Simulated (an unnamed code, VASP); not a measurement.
**W2N: VASP beside the unnamed code**

Wanted: the spread between two codes on one cell, functional and k mesh. The cell is taken from a series of runs on this material, whose earlier steps may have relaxed, scaled, displaced or heated it; both programs get it as it stands.

Method: plane waves, with VASP 6.6.1 beside it; PBE, in the unnamed code.

## (1) The starting structure

The cell holds 3 atoms: 1 N and 2 W. Its edges and angles: a = 2.780 Å, b = 2.842 Å, c = 29.624 Å, α = 90.0°, β = 90.0°, γ = 119.3°. Vacuum lies along c.

Coordinates:

```
N W
1.0
     2.77967    0.00000    0.00000
    -1.38984    2.47949    0.00000
     0.00000    0.00000   29.62371
N W
1 2
Direct
  0.00000 0.00000 0.33757
  0.32863 0.65725 0.38546
  0.67137 0.34275 0.28967
```

## (2) the unnamed code: zone-centre phonons, PBE

The unnamed code runs on its PAW soft_1 files.

Second derivatives magnify differences that forces hide, and they need a tight electronic threshold.

Input file input.yaml:

```yaml
crystal:
  lattice:
    - [2.7796736243, 0.0, 0.0]
    - [-1.3898368121, 2.479486012, 0.0]
    - [0.0, 0.0, 29.6237063742]
  atoms:
    - { symbol: "N", position: [0.0, 0.0, 0.3375674831] }
    - { symbol: W, position: [0.3286251685, 0.6572503371, 0.3854630546] }
    - { symbol: W, position: [0.6713748315, 0.3427496629, 0.2896719116] }
  periodic: [true, true, false]
kpoints:
  mp_grid: { grid: [18, 18, 1] }
hamiltonian:
  xc: pbe
  pseudopotentials: { kind: paw, paw: { folder: soft_1 } }
scf:
  occupations: { method: methfessel_paxton, width: 0.2 }
output:
  eigenvalues: true
phonons:
  method: dfpt
```

Run with:

```bash
> dft run input.yaml --threads 4 --pin off --max-ram 16384MiB --backend cpu --events-out ev --progress --plain --runs-dir out
```

Numbers of over 12 decimals in the logs are rounded to 6 here.

The program printed:

```text
Warning: crystal.symmetry: narrowed to the stabiliser of the run's FFT grids — unitary ops 4 → 2. A phonons.method: dfpt run fills in the rows of the dynamical matrix that it does not solve by its symmetry operations, which is exact only for operations that map its FFT grids onto themselves: filled in by any other, the frequencies could depend on the order in which like atoms are typed, or, by more than the grids' own error, on where the crystal sits among the grids' points. Excluded: 2 operations. The run can therefore solve more perturbations, solve them on more k-points, or both, and cost more. [rest of the remark cut]
Engine: dft, aarch64-unknown-linux-gnu
Pseudopotentials: kind: paw
Pseudopotential: N, paw, valence charge 5, recommended cutoff 420 eV (normal), soft_1/N.paw
Pseudopotential: W, paw, valence charge 14, recommended cutoff 420 eV (normal), soft_1/W.paw
Functional definition: PBE
  parameter kappa = 0.804
  parameter beta = 0.066725
  exchange = pbe_x(kappa = kappa, mu = beta*pi^2/3)
  correlation = pbe_c(beta = beta)
Crystal: 3 atoms, lattice volume = 204.171 Å³
Basis set: ecut = 420 eV, 4031 PW (Γ), exchange–correlation on 40×40×400 points (8 copies of the dense FFT grid, shifted against one another)
Bands: 21, of which v1, the nominal top of the filled ones, is band 17 counted from 1 (16 counted from 0)
Symmetry: 4 space group operations
k-points: 91 of 324 (irreducible under 2 space group operations, time reversal used)
Non-local potential: N, projectors of the file, l = 0: 2, l = 1: 2, l = 2: 1
Non-local potential: W, projectors of the file, l = 0: 3, l = 1: 2, l = 2: 2, l = 3: 1
PAW form: soft (Blöchl's): semilocal exchange-correlation on the pseudo side does not see the compensation charge
PAW one-centre angular grid: N, 110 points (default); XC on 64 Gauss nodes
PAW one-centre angular grid: W, 590 points (default); XC on 64 Gauss nodes
Initial density: superposition of atomic densities (neutral atoms: chi_scale 0, normalization atom)
Initial wavefunctions: pseudopotential atomic-orbital guess
Functional: x = pbe(κ = 0.804, μ = 0.219515), c = pbe(β = 0.066725)
SCF iter   1: F=—  HF=-21154.804494 eV  |F-HF|=—  |Δ(HF+E_count)|=         —  Δρ=5.40e-2  dr2=8.04e0  ethr=3.10e-3  ⟨swp⟩=11.6  Hψ=15714  notcnv=0
preconditioner: auto → LDOS  [metal: Δε(μ)=0.019 eV  Ē_g=8.239 eV  σ=0.200 eV  W_gap=0.08  n_scr=18 (ndim 8)  ℏωp=10.7 eV  f_vac=0.739  D(μ)=2.09/eV (n_scr^D=12)  β→1.0]
SCF iter   2: F=—  HF=-21153.187439 eV  |F-HF|=—  |Δ(HF+E_count)|=    1.62e0  S|Δr|=    0.00e0  Δρ=2.73e-2  dr2=1.19e0  ethr=3.10e-3  ⟨swp⟩=11.6  Hψ=24262  notcnv=0
automatic band count: the SCF goes on with 25 bands, as 21 were too few: they end inside the smearing window of the response
SCF iter   3: F=—  HF=-21152.922301 eV  |F-HF|=—  |Δ(HF+E_count)|=   2.65e-1  S|Δr|=    0.00e0  Δρ=3.71e-3  dr2=3.02e-2  ethr=3.10e-3  ⟨swp⟩=3.4  Hψ=5624  notcnv=0  defer=170
SCF iter   4: F=—  HF=-21152.927378 eV  |F-HF|=—  |Δ(HF+E_count)|=   5.08e-3  S|Δr|=    0.00e0  Δρ=1.34e-3  dr2=6.45e-3  ethr=9.16e-5  ⟨swp⟩=3.1  Hψ=4385  notcnv=0  defer=170
SCF iter   5: F=—  HF=-21152.926023 eV  |F-HF|=—  |Δ(HF+E_count)|=   1.35e-3  S|Δr|=    0.00e0  Δρ=4.60e-4  dr2=3.02e-4  ethr=1.95e-5  ⟨swp⟩=3.8  Hψ=4590  notcnv=0  defer=170
SCF iter   6: F=—  HF=-21152.926133 eV  |F-HF|=—  |Δ(HF+E_count)|=   1.10e-4  S|Δr|=    0.00e0  Δρ=1.54e-4  dr2=6.01e-5  ethr=9.15e-7  ⟨swp⟩=3.4  Hψ=4714  notcnv=0  defer=170
SCF iter   7: F=—  HF=-21152.926127 eV  |F-HF|=—  |Δ(HF+E_count)|=   6.21e-6  S|Δr|=    0.00e0  Δρ=5.12e-5  dr2=6.67e-6  ethr=1.82e-7  ⟨swp⟩=4.1  Hψ=4526  notcnv=0  defer=170
SCF iter   8: F=—  HF=-21152.926131 eV  |F-HF|=—  |Δ(HF+E_count)|=   4.20e-6  S|Δr|=    0.00e0  Δρ=9.35e-6  dr2=4.85e-7  ethr=2.02e-8  ⟨swp⟩=3.5  Hψ=4489  notcnv=0  defer=170
SCF iter   9: F=—  HF=-21152.926103 eV  |F-HF|=—  |Δ(HF+E_count)|=   2.82e-5  S|Δr|=    0.00e0  Δρ=2.64e-6  dr2=2.68e-8  ethr=1.47e-9  ⟨swp⟩=3.8  Hψ=4363  notcnv=0  defer=170
SCF iter  10: F=—  HF=-21152.926103 eV  |F-HF|=—  |Δ(HF+E_count)|=   1.36e-8  S|Δr|=    0.00e0  Δρ=7.63e-7  dr2=8.59e-10  ethr=8.11e-11  ⟨swp⟩=4.0  Hψ=4767  notcnv=0  defer=170
SCF iter  11: F=—  HF=-21152.926103 eV  |F-HF|=—  |Δ(HF+E_count)|=   4.39e-9  S|Δr|=    0.00e0  Δρ=1.46e-7  dr2=2.57e-11  ethr=2.60e-12  ⟨swp⟩=4.0  Hψ=5130  notcnv=0  defer=170
SCF iter  12: F=-21152.926103 eV  HF=-21152.926103 eV  |F-HF|=7.28e-12  |Δ(HF+E_count)|=  1.78e-10  S|Δr|=    0.00e0  Δρ=2.75e-8  dr2=1.38e-12  ethr=1.00e-12  ⟨swp⟩=25.8  Hψ=20974  notcnv=0
SCF 1 converged in 12 iterations: F = -21152.926103 eV  dr2 = 1.38e-12
  greatest PAW one-centre occupation: 0.999 electrons in one spin orbital (limit 2), on the W atom at site 2 (counted from 0), in its partial waves of l = 0
DFPT response loops at Γ: preconditioner auto → none (partly filled bands, converged f_vac=0.742); β = 0.50; Broyden in place of MSR1
SCF converged after 12 iterations
Stability not checked: this state was not tested for a lower state beside it, because cold or Methfessel-Paxton smearing, or corrected tetrahedra, fill the levels in a way that the test cannot read (fill_not_monotonic; see scf.lower_state_search)
Free energy (F): -21152.926103 eV
Harris-Foulkes:  -21152.926103 eV  (|F-HF|=7.28e-12)
Internal energy: -21152.928018 eV  (E = F + TS)
E sigma→0 (E₀):  -21152.926582 eV
Entropy (-TS):   0.001915 eV (0.638 meV/atom)
Fermi energy:    -5.236241 eV
--- Per-component energies (eV) ---
  E_band       = -1033.656090
  E_kinetic    = 967.910050
  E_local      = -84332.001550  (includes V_loc(G=0)·N_el)
  E_nonlocal   = -15.297556
  E_hartree    = 41611.505043
  E_xc         = -591.146780
  E_vxc        = -533.203405  (∫ρ·V_xc dr)
  E_paw        = -17283.162905  (= ΣΔE_a)
  E_vpaw       = -344.074694  (= ΣTr[D̂ρ^β])
  E_aug_tail   = 0.001118  (compensation charges beyond the density's cutoff)
  E_ewald      = 38489.264562
  E_smearing   = 0.001915  (= −TS)
  E_closure    = -0.000000  (closes the sum)
  Σ components = -21152.926103   (vs F -21152.926103, Δ=0.00e0)
--- Band table (eV; the first three rows and the last of 91) ---
  k-point 0: bands = [... 13 lower, -6.7637, -6.6340, -6.5350, -6.1130, -5.9995, -4.8837, -4.3020, -3.9970, ... 4 higher]
  k-point 1: bands = [... 13 lower, -7.0203, -6.6500, -6.5912, -5.9268, -5.8928, -5.0381, -4.3934, -3.6970, ... 4 higher]
  k-point 2: bands = [... 13 lower, -7.5646, -6.8274, -6.4689, -5.6987, -5.5772, -5.2256, -4.4714, -3.4802, ... 4 higher]
  k-point 90: bands = [... 13 lower, -7.3142, -7.0469, -6.5349, -5.0075, -4.0466, -3.6141, -2.1951, -2.0702, ... 4 higher]
  ° read free of the cell's end (the report's vacuum.weakly_bound_levels)
--- Phonons (Γ-DFPT): 9 representative perturbations + reference, on 91 of 324 k-points (Σ response iterations 47) ---
  ASR residual: 8.358e-5 → 0.000e0 eV/Å²; symmetrization residual: 7.912e-6 eV/Å²
  The last average, over the group as it would stand without the narrowing to the FFT grids, took up to 1.763e-6 eV/Å² of the zone centre's force constants
  ASR residual per site (eV/Å²): 6.87e-5 8.28e-5 8.36e-5
  Γ frequencies (cm⁻¹): 0.00 0.00 0.00 76.12 90.01 137.18 248.97 302.28 591.48
  non-analytic LO–TO correction: not included (Born effective charges unavailable; polar crystals: no LO–TO splitting at Γ)
```

The job ended after 2.2 min (4 threads of Arm Neoverse V1, shared host; peak memory 1.4 GiB).

(Continued in part 2 of 3.)

[Lines on the potential files, build, host, timing and source positions are cut from VASP's logs without a mark.]

[Logs are printed without paths, hosts, clocks, repeated set-up lines and the standing remarks that a program may print on its own settings, such as how far it seeks lower states.]

[Hosts, paths, dates, database ids (printed as entryN), source tags and the programs' standing remarks are cut or masked in the printed files.]

[VASP runs that did not converge can be left out without a line of their own.]
